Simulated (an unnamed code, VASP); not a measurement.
# Cross-check of GaP between VASP and the unnamed code

Aim: how closely do two programs agree when they are given the same cell, functional and k mesh? The cell is taken from a series of runs on this material, whose earlier steps may have relaxed, scaled, displaced or heated it; both programs get it as it stands.

Program: the unnamed code. Level of theory: plane waves, with VASP 6.6.1 beside it; LDA. Results are calculated unless marked as measured.

## Step 1: The structure

Symmetry: F-43m, No. 216, cubic system. The conventional cell has a = 5.337 Å, b = 5.337 Å, c = 5.337 Å, α = 90.00°, β = 90.00°, γ = 90.00°. Nearest to Ga lie 4 P at 2.31 Å. Nearest to P lie 4 Ga at 2.31 Å. Farther neighbours are not listed.

## Step 2: VASP: zone-centre phonons, LDA

Second derivatives magnify differences that forces hide, and they need a tight electronic threshold.

Lines of VASP's logs that name or quote its potential files are left out.

Contents of INCAR:

```
SYSTEM = GaP
PREC = Accurate
ENCUT = 500
EDIFF = 1E-08
NELM = 120
ISMEAR = 0
SIGMA = 0.01
LREAL = .FALSE.
ALGO = Normal
GGA = PW92
NBANDS = 15
LORBIT = 11
LWAVE = .FALSE.
LCHARG = .FALSE.
ISIF = 2
IBRION = 8
LEPSILON = .TRUE.
LASPH = .TRUE.
GGA_COMPAT = .FALSE.
EFERMI = MIDGAP
```

Contents of POSCAR:

```
GaP
1.0
    0.0000000000      2.6684194215      2.6684194215
    2.6684194215      0.0000000000      2.6684194215
    2.6684194215      2.6684194215      0.0000000000
Ga P
1 1
Direct
    0.0000000000      0.0000000000      0.0000000000
    0.2500000000      0.2500000000      0.2500000000
```

Contents of KPOINTS:

```
Automatic mesh
0
Gamma
8 8 8
0 0 0
```

PAW data sets: Ga_d and P (LDA family, release 64).

On the command line:

```
> export OMP_NUM_THREADS=3
> mpirun -np 1 vasp_std
```

Numbers of over 12 decimals in the logs are rounded to 6 here.

Log:

```text
[banner, memory and clock lines left out]
running    1 mpi-ranks, on    1 nodes
 distrk:  each k-point on    1 cores,    1 groups
 distr:  one band on    1 cores,    1 groups
 Offloading initialized ...    1 GPUs detected
 POSCAR found type information on POSCAR GaP
 POSCAR found :  2 types and       2 ions
|                                                                             |
|               ----> ADVICE to this user running VASP <----                  |
|                                                                             |
|     You enforced a specific xc type in the INCAR file but a different       |
|     [... a line on the potential file left out ...]
|     I HOPE YOU KNOW WHAT YOU ARE DOING!                                     |
|                                                                             |

 LDA part: xc-table for (Slater(with rela. corr.)+PW92), standard interpolation
 POSCAR, INCAR and KPOINTS ok, starting setup
 FFT: planning ... GRIDC
 FFT: planning ... GRID_SOFT
 FFT: planning ... GRID
 WAVECAR not read
 entering main loop
       N       E                     dE             d eps       ncg     rms          rms(c)
DAV:   1     0.814028783046E+02    0.81403E+02   -0.89767E+03   894   0.175E+03
DAV:   2    -0.427985060564E+01   -0.85683E+02   -0.81536E+02   947   0.325E+02
DAV:   3    -0.106827900859E+02   -0.64029E+01   -0.63762E+01  1108   0.707E+01
DAV:   4    -0.107834572951E+02   -0.10067E+00   -0.10064E+00  1043   0.950E+00
DAV:   5    -0.107853459214E+02   -0.18886E-02   -0.18885E-02  1137   0.114E+00    0.465E+00
DAV:   6    -0.104944480028E+02    0.29090E+00   -0.39490E-01  1333   0.117E+01    0.302E+00
DAV:   7    -0.104399056118E+02    0.54542E-01   -0.10231E-01  1158   0.238E+00    0.111E+00
DAV:   8    -0.104353312003E+02    0.45744E-02   -0.12770E-02  1116   0.133E+00    0.232E-01
DAV:   9    -0.104352836764E+02    0.47524E-04   -0.10887E-03  1328   0.435E-01    0.645E-02
DAV:  10    -0.104352776605E+02    0.60159E-05   -0.55040E-05  1320   0.947E-02    0.246E-02
DAV:  11    -0.104352834947E+02   -0.58342E-05   -0.90392E-06  1173   0.451E-02    0.801E-03
DAV:  12    -0.104352832762E+02    0.21852E-06   -0.53088E-07  1127   0.835E-03    0.532E-03
DAV:  13    -0.104352832521E+02    0.24069E-07   -0.19862E-07  1178   0.466E-03    0.937E-04
DAV:  14    -0.104352832512E+02    0.86879E-09   -0.95967E-09   724   0.120E-03
   1 F= -.10435283E+02 E0= -.10435283E+02  d E =0.000000E+00
 Linear response reoptimize wavefunctions to high precision
DAV:   1    -0.104352832514E+02   -0.13563E-09   -0.18982E-09   952   0.460E-04
DAV:   2    -0.104352832514E+02   -0.25807E-10   -0.25868E-10   561   0.151E-04
 Linear response G [H, r] |phi>, progress :
  Direction:   1
       N       E                     dE             d eps       ncg     rms
RMM:   1    -0.411127713141E+02   -0.41113E+02    0.16334E+02  1009   0.244E+02
RMM:   2    -0.499429977802E+02   -0.88302E+01   -0.13871E+01  1808   0.359E+01
RMM:   3    -0.515633634476E+02   -0.16204E+01   -0.22026E+00  1778   0.883E+00
RMM:   4    -0.515560837502E+02    0.72797E-02   -0.45090E-02  1876   0.240E+00
RMM:   5    -0.515670332475E+02   -0.10949E-01   -0.24593E-02  1881   0.598E-01
RMM:   6    -0.515653048436E+02    0.17284E-02    0.16021E-03  1897   0.198E-01
RMM:   7    -0.515655748152E+02   -0.26997E-03   -0.29491E-04  1912   0.699E-02
RMM:   8    -0.515655653402E+02    0.94750E-05   -0.57283E-05  1916   0.277E-02
RMM:   9    -0.515655648874E+02    0.45280E-06   -0.29558E-05  1909   0.122E-02
RMM:  10    -0.515655638346E+02    0.10528E-05   -0.13434E-05  1886   0.622E-03
RMM:  11    -0.515655647381E+02   -0.90355E-06   -0.21506E-05  1682   0.353E-03
RMM:  12    -0.515655641350E+02    0.60311E-06   -0.14935E-05  1475   0.253E-03
RMM:  13    -0.515655645895E+02   -0.45447E-06   -0.19583E-05  1247   0.196E-03
RMM:  14    -0.515655641418E+02    0.44770E-06   -0.15011E-05  1087   0.187E-03
RMM:  15    -0.515655642122E+02   -0.70388E-07   -0.15676E-05  1001   0.169E-03
RMM:  16    -0.515655637494E+02    0.46274E-06   -0.12041E-05   959   0.172E-03
RMM:  17    -0.515655638213E+02   -0.71902E-07   -0.57553E-06   931   0.166E-03
RMM:  18    -0.515655637908E+02    0.30501E-07   -0.10679E-05   917   0.169E-03
 Linear response G [H, r] |phi>, progress :
  Direction:   2
       N       E                     dE             d eps       ncg     rms
RMM:   1    -0.402755878263E+02   -0.40276E+02    0.13442E+02  1022   0.243E+02
RMM:   2    -0.506956865536E+02   -0.10420E+02   -0.78516E+00  1796   0.352E+01
RMM:   3    -0.528858512919E+02   -0.21902E+01   -0.21648E+00  1750   0.872E+00
RMM:   4    -0.528859155509E+02   -0.64259E-04   -0.41830E-02  1855   0.238E+00
RMM:   5    -0.528974586768E+02   -0.11543E-01   -0.25684E-02  1847   0.580E-01
[...]
Linear response to external field (no local field effect), progress :
  Direction:   2
       N       E                     dE             d eps       ncg     rms          rms(c)
RMM:   1    -0.119368612615E+00   -0.11937E+00    0.68891E+00   957   0.958E+00
RMM:   2    -0.143307867919E+01   -0.13137E+01   -0.67466E-02  1726   0.183E+00
RMM:   3    -0.143617495126E+01   -0.30963E-02   -0.23539E-02  1848   0.561E-01
RMM:   4    -0.143648197558E+01   -0.30702E-03   -0.65186E-04  1854   0.128E-01
[...]
RMM:  12    -0.112253986265E+01    0.10330E-05    0.14989E-07  4555   0.231E-04    0.209E-05
RMM:  13    -0.112253969403E+01    0.16861E-06   -0.37123E-08  2603   0.110E-04    0.785E-06
 change of polarisation eV/A/(eV/A) component  1 :     2.133     0.738     0.352
 dielectric tensor                  component  1 :    11.155     3.513     1.676
 Linear response to external field, progress :
  Direction:   2
       N       E                     dE             d eps       ncg     rms          rms(c)
RMM:   1    -0.107501570188E+00   -0.10750E+00    0.53360E+00  3118   0.859E+00
RMM:   2    -0.113845041348E+01   -0.10309E+01   -0.65979E-02  5635   0.174E+00    0.144E+00
RMM:   3    -0.109378906393E+01    0.44661E-01   -0.28712E-02  5727   0.993E-01    0.829E-01
RMM:   4    -0.111252780310E+01   -0.18739E-01   -0.24434E-02  5789   0.908E-01    0.159E-01
RMM:   5    -0.111945968904E+01   -0.69319E-02   -0.15555E-03  5928   0.262E-01    0.343E-02
RMM:   6    -0.112239963052E+01   -0.29399E-02   -0.11118E-04  5920   0.833E-02    0.264E-02
RMM:   7    -0.112241964107E+01   -0.20011E-04   -0.16535E-05  5909   0.300E-02    0.244E-03
RMM:   8    -0.112256676906E+01   -0.14713E-03    0.30015E-06  6098   0.970E-03    0.792E-04
RMM:   9    -0.112254510889E+01    0.21660E-04    0.38875E-07  6064   0.374E-03    0.292E-04
RMM:  10    -0.112254313314E+01    0.19757E-05    0.80697E-07  6042   0.142E-03    0.981E-05
RMM:  11    -0.112254055465E+01    0.25785E-05   -0.10296E-07  5801   0.618E-04    0.744E-05
RMM:  12    -0.112253949259E+01    0.10621E-05    0.99398E-08  4587   0.232E-04    0.219E-05
RMM:  13    -0.112253930076E+01    0.19183E-06   -0.10428E-08  2603   0.110E-04    0.709E-06
 change of polarisation eV/A/(eV/A) component  2 :     0.717     2.133     0.332
 dielectric tensor                  component  2 :     3.415    11.155     1.579
 Linear response to external field, progress :
  Direction:   3
       N       E                     dE             d eps       ncg     rms          rms(c)
RMM:   1    -0.107161709206E+00   -0.10716E+00    0.53394E+00  3118   0.859E+00
RMM:   2    -0.113845535472E+01   -0.10313E+01   -0.65962E-02  5633   0.174E+00    0.144E+00
RMM:   3    -0.109378969187E+01    0.44666E-01   -0.28581E-02  5732   0.992E-01    0.829E-01
RMM:   4    -0.111251690320E+01   -0.18727E-01   -0.24354E-02  5782   0.907E-01    0.159E-01
RMM:   5    -0.111946968146E+01   -0.69528E-02   -0.15188E-03  5923   0.262E-01    0.343E-02
RMM:   6    -0.112239978849E+01   -0.29301E-02   -0.11000E-04  5922   0.831E-02    0.264E-02
RMM:   7    -0.112242004207E+01   -0.20254E-04   -0.14192E-05  5911   0.299E-02    0.243E-03
RMM:   8    -0.112256688982E+01   -0.14685E-03    0.25112E-06  6085   0.966E-03    0.793E-04
RMM:   9    -0.112254512354E+01    0.21766E-04    0.57467E-07  6079   0.374E-03    0.292E-04
RMM:  10    -0.112254319234E+01    0.19312E-05    0.89000E-07  6030   0.141E-03    0.984E-05
RMM:  11    -0.112254054349E+01    0.26489E-05   -0.93174E-08  5780   0.614E-04    0.734E-05
RMM:  12    -0.112253951760E+01    0.10259E-05    0.11843E-07  4572   0.230E-04    0.206E-05
RMM:  13    -0.112253934474E+01    0.17286E-06   -0.36918E-08  2586   0.110E-04    0.772E-06
 change of polarisation eV/A/(eV/A) component  3 :     0.572     0.518     2.133
 dielectric tensor                  component  3 :     2.725     2.465    11.155
 Linear response DOF=            2
 Linear response progress:
  Degree of freedom:   1/  2
       N       E                     dE             d eps       ncg     rms          rms(c)
RMM:   1    -0.167204521314E+00   -0.16720E+00    0.12937E-01  3598   0.877E+00
RMM:   2    -0.165213217611E+00    0.19913E-02   -0.27060E-02  5444   0.141E+00    0.597E-02
RMM:   3    -0.165467330172E+00   -0.25411E-03   -0.33913E-03  5722   0.401E-01    0.452E-02
RMM:   4    -0.165293437158E+00    0.17389E-03    0.15798E-04  5972   0.120E-01    0.105E-02
RMM:   5    -0.165325927025E+00   -0.32490E-04    0.98584E-05  6085   0.351E-02    0.342E-03
RMM:   6    -0.165334069928E+00   -0.81429E-05    0.60218E-05  5989   0.125E-02    0.700E-04
RMM:   7    -0.165338244413E+00   -0.41745E-05    0.22996E-05  6022   0.493E-03    0.117E-04
RMM:   8    -0.165338571707E+00   -0.32729E-06    0.11457E-05  6028   0.209E-03    0.750E-05
RMM:   9    -0.165338810282E+00   -0.23857E-06    0.64365E-06  6053   0.913E-04    0.399E-05
RMM:  10    -0.165339085942E+00   -0.27566E-06    0.26756E-06  6102   0.409E-04    0.987E-06
RMM:  11    -0.165339189953E+00   -0.10401E-06    0.16888E-06  6163   0.188E-04    0.610E-06
RMM:  12    -0.165339189035E+00    0.91754E-09    0.10660E-06  6136   0.913E-05    0.166E-06
RMM:  13    -0.165339217554E+00   -0.28519E-07    0.64103E-07  6052   0.445E-05    0.368E-07
RMM:  14    -0.165339242821E+00   -0.25267E-07    0.29110E-07  5559   0.257E-05    0.158E-07
RMM:  15    -0.165339256212E+00   -0.13391E-07    0.12114E-07  4747   0.167E-05    0.650E-08
 first order change of Fermi-energy  -0.10666E+01
 force on displaced ion       1 direction 1 : -11.266  -0.000  -0.000
 Born effective charge ion    1 direction 1 :   2.000   0.000   0.000
 Linear response progress:
  Degree of freedom:   2/  2
       N       E                     dE             d eps       ncg     rms          rms(c)
RMM:   1    -0.503419046148E-01   -0.50342E-01    0.10695E-02  6503   0.188E+00
RMM:   2    -0.473894325272E-01    0.29525E-02   -0.55259E-03  5179   0.550E-01    0.125E-01
RMM:   3    -0.474857401522E-01   -0.96308E-04   -0.45326E-04  5642   0.177E-01    0.613E-02
RMM:   4    -0.477709367829E-01   -0.28520E-03   -0.24035E-05  5617   0.680E-02    0.119E-02
RMM:   5    -0.477884729392E-01   -0.17536E-04    0.74744E-06  5946   0.227E-02    0.699E-03
RMM:   6    -0.477744686099E-01    0.14004E-04   -0.15908E-07  5646   0.795E-03    0.426E-03
RMM:   7    -0.477744120051E-01    0.56605E-07   -0.11555E-06  5866   0.309E-03    0.454E-04
RMM:   8    -0.477723305348E-01    0.20815E-05   -0.20648E-07  5751   0.105E-03    0.137E-04
RMM:   9    -0.477720202300E-01    0.31030E-06   -0.38823E-08  5952   0.331E-04    0.237E-05
RMM:  10    -0.477720643690E-01   -0.44139E-07   -0.13094E-09  5776   0.112E-04    0.406E-06
RMM:  11    -0.477720599724E-01    0.43966E-08   -0.32887E-09  5917   0.432E-05    0.361E-06
 first order change of Fermi-energy   0.10669E+01
 force on displaced ion       2 direction 1 : -11.294   0.000   0.000
 Born effective charge ion    2 direction 1 :  -2.136   0.000   0.000
 Born effective charges drift removed
 Linear response finished
```

From OUTCAR (step 2):

```text
ion  position               nearest neighbor table
   1  0.000  0.000  0.000-   2 2.31   2 2.31   2 2.31   2 2.31
   2  0.250  0.250  0.250-   1 2.31   1 2.31   1 2.31   1 2.31

  LATTYP: Found a face centered cubic cell.
 ALAT       =     5.3368388430

 Subroutine GETGRP returns: Found 24 space group operations
 (whereof 24 operations were pure point group operations)

The static configuration has the point symmetry T_d .

 Found     29 irreducible k-points:

   k-points           NKPTS =     29   k-points in BZ     NKDIM =     29   number of bands    NBANDS=     15

   dimension x,y,z NGX =    28 NGY =   28 NGZ =   28
   dimension x,y,z NGXF=    56 NGYF=   56 NGZF=   56

   ENCUT  =  500.0 eV  36.75 Ry    6.06 a.u.   6.88  6.88  6.88*2*pi/ulx,y,z

   NELECT =      18.0000    total number of electrons

 k-points in reciprocal lattice and weights: Automatic mesh
   0.00000000  0.00000000  0.00000000       0.002
   0.12500000  0.00000000  0.00000000       0.016
   0.25000000  0.00000000  0.00000000       0.016
   0.37500000  0.00000000  0.00000000       0.016
   0.50000000  0.00000000  0.00000000       0.008
   0.12500000  0.12500000  0.00000000       0.012
   0.25000000  0.12500000  0.00000000       0.047
   0.37500000  0.12500000  0.00000000       0.047
   0.50000000  0.12500000  0.00000000       0.047
[...]
-0.37500000  0.50000000  0.12500000       0.023
  -0.25000000  0.50000000  0.25000000       0.012

 average (electrostatic) potential at core
       1 -65.9899       2 -84.0085

  Total        0.7086865      0.7086865      0.7086865     -0.0000000      0.0000000     -0.0000000
  in kB       29.8794406     29.8794406     29.8794406     -0.0000000      0.0000000     -0.0000000
  external PRESSURE =      29.8794406 kB  Pullay stress =       0.0000000 kB

  energy-cutoff  :      500.00
  volume of cell :       38.00
      direct lattice vectors                 reciprocal lattice vectors
     0.000000000  2.668419421  2.668419421    -0.187376840  0.187376840  0.187376840
     2.668419421  0.000000000  2.668419421     0.187376840 -0.187376840  0.187376840
     2.668419421  2.668419421  0.000000000     0.187376840  0.187376840 -0.187376840

 POSITION                                       TOTAL-FORCE (eV/Angst)
 -----------------------------------------------------------------------------------
      0.00000      0.00000      0.00000         0.000000      0.000000     -0.000000
      1.33421      1.33421      1.33421        -0.000000     -0.000000      0.000000
 -----------------------------------------------------------------------------------
    total drift:                                0.000001      0.000001      0.000000

 MACROSCOPIC STATIC DIELECTRIC TENSOR (including local field effects in DFT)
 ------------------------------------------------------
          11.155383     0.000000    -0.000000
          -0.000000    11.155383    -0.000000
           0.000000     0.000000    11.155383
 ------------------------------------------------------

 PIEZOELECTRIC TENSOR (including local field effects)  for field in x, y, z        (C/m^2)
          XX          YY          ZZ          XY          YZ          ZX
  --------------------------------------------------------------------------------
  x    -0.00000     0.00000    -0.00000     0.00000    -0.76990     0.00000
  y     0.00000    -0.00000    -0.00000     0.00000     0.00000    -0.76990
  z     0.00000    -0.00000     0.00000    -0.76990     0.00000     0.00000

 BORN EFFECTIVE CHARGES (including local field effects) (in |e|, cummulative output)
 ---------------------------------------------------------------------------------
 ion    1
    1     2.06552    -0.00000    -0.00000
    2     0.00000     2.06552    -0.00000
    3     0.00000     0.00000     2.06552
 ion    2
    1    -2.06552     0.00000     0.00000
    2    -0.00000    -2.06552     0.00000
    3    -0.00000    -0.00000    -2.06552

 Eigenvectors and eigenvalues of the dynamical matrix
 ----------------------------------------------------

   1 f  =   11.340365 THz    71.253613 2PiTHz  378.273848 cm-1    46.899959 meV
             X         Y         Z           dx          dy          dz
      0.000000  0.000000  0.000000     0.000000    0.000000   -0.554146
      1.334210  1.334210  1.334210     0.000000   -0.000000    0.832420

   2 f  =   11.340365 THz    71.253613 2PiTHz  378.273848 cm-1    46.899959 meV
             X         Y         Z           dx          dy          dz
      0.000000  0.000000  0.000000     0.000000    0.554146   -0.000000
      1.334210  1.334210  1.334210    -0.000000   -0.832420   -0.000000

   3 f  =   11.340365 THz    71.253613 2PiTHz  378.273848 cm-1    46.899959 meV
             X         Y         Z           dx          dy          dz
      0.000000  0.000000  0.000000    -0.554146    0.000000    0.000000
      1.334210  1.334210  1.334210     0.832420   -0.000000    0.000000

   4 f/i=    0.006375 THz     0.040057 2PiTHz    0.212655 cm-1     0.026366 meV
             X         Y         Z           dx          dy          dz
      0.000000  0.000000  0.000000     0.109081   -0.691290    0.450713
      1.334210  1.334210  1.334210     0.072616   -0.460195    0.300041

   5 f/i=    0.006375 THz     0.040057 2PiTHz    0.212655 cm-1     0.026366 meV
             X         Y         Z           dx          dy          dz
      0.000000  0.000000  0.000000     0.020365   -0.452240   -0.698561
      1.334210  1.334210  1.334210     0.013557   -0.301058   -0.465035

   6 f/i=    0.006375 THz     0.040057 2PiTHz    0.212655 cm-1     0.026366 meV
             X         Y         Z           dx          dy          dz
      0.000000  0.000000  0.000000     0.824990    0.102567   -0.042349
      1.334210  1.334210  1.334210     0.549200    0.068279   -0.028192

 MACROSCOPIC STATIC DIELECTRIC TENSOR IONIC CONTRIBUTION
 ------------------------------------------------------
           1.801061    -0.000000    -0.000000
          -0.000000     1.801061     0.000000
          -0.000000     0.000000     1.801061
 ------------------------------------------------------

 ELASTIC MODULI CONTR FROM IONIC RELAXATION (kBar)
 Direction    XX          YY          ZZ          XY          YZ          ZX
 --------------------------------------------------------------------------------
 XX          -0.0000     -0.0000     -0.0000      0.0000      0.0000     -0.0000
 YY          -0.0000     -0.0000     -0.0000      0.0000      0.0000      0.0000
 ZZ          -0.0000     -0.0000     -0.0000      0.0000      0.0000     -0.0000
 XY           0.0000      0.0000      0.0000   -303.1204      0.0000     -0.0000
 YZ           0.0000      0.0000      0.0000      0.0000   -303.1204      0.0000
 ZX          -0.0000      0.0000     -0.0000     -0.0000      0.0000   -303.1204
 --------------------------------------------------------------------------------

 PIEZOELECTRIC TENSOR IONIC CONTR  for field in x, y, z        (C/m^2)
          XX          YY          ZZ          XY          YZ          ZX
  --------------------------------------------------------------------------------
  x    -0.00000    -0.00000    -0.00000    -0.00000     0.69526    -0.00000
  y     0.00000    -0.00000     0.00000     0.00000    -0.00000     0.69526
  z    -0.00000    -0.00000    -0.00000     0.69526    -0.00000     0.00000
```

The dielectric response converges more slowly with the mesh than energies do, so tensor and charges may still move on a finer one.

## Going back: too coarse a k mesh for the dielectric tensor

The dielectric tensor of VASP's phonon run in step 2 comes from a 8×8×8 mesh. It converges far more slowly with the k mesh than the energy does, because the transitions with the least energy weigh most and often lie in a small part of the zone. VASP doesn't warn of that, so only denser meshes can show it.

The rerun has a denser mesh (without the modes, to save time). Changes to INCAR:

```diff
-IBRION = 8
```

KPOINTS:

```
Automatic mesh
0
Gamma
16 16 16
0 0 0
```

VASP rounds the bands to 32 for these ranks. The runs side by side:

| run | k mesh | ε∞ xx | Born charge xx of the first Ga (e) | Born charge xx of the first P (e) |
| --- | --- | --- | --- | --- |
| first run | 8×8×8 | 11.155 | 2.066 | -2.066 |
| the same again | 8×8×8 | 11.155 | 2.066 | -2.066 |
| test | 12×12×12 | 10.462 | 2.017 | -2.017 |
| rerun | 16×16×16 | 10.382 | 2.012 | -2.012 |

The last two rows agree within 0.080 in ε∞ and 0.005 e, so these results are converged in this setting to about that. The first run was on 1 × NVIDIA H100 80GB HBM3 (shared with other runs) with 1 MPI rank × 3 threads of AMD EPYC 7R13 (Zen 3), shared host. The new runs used another build of VASP 6.6.1, on 32 MPI ranks of AMD EPYC (Zen 3) in a virtual machine, shared host.

ε∞ xx goes from 11.155 to 10.382 (-6.9 %), the Born charge xx of the first Ga goes from 2.066 to 2.012 e (-2.6 %) and the Born charge xx of the first P goes from -2.066 to -2.012 e (-2.6 %). The new values replace the first ones. The other numbers above are still those of the first settings.

(Part 1 of 2 ends here.)

[Lines on the potential files, build, host, timing and source positions are cut from VASP's logs without a mark.]

[Logs are printed without paths, hosts, clocks, repeated set-up lines and the standing remarks that a program may print on its own settings, such as how far it seeks lower states.]

[Hosts, paths, dates, database ids (printed as entryN), source tags and the programs' standing remarks are cut or masked in the printed files.]

[VASP runs that did not converge can be left out without a line of their own.]
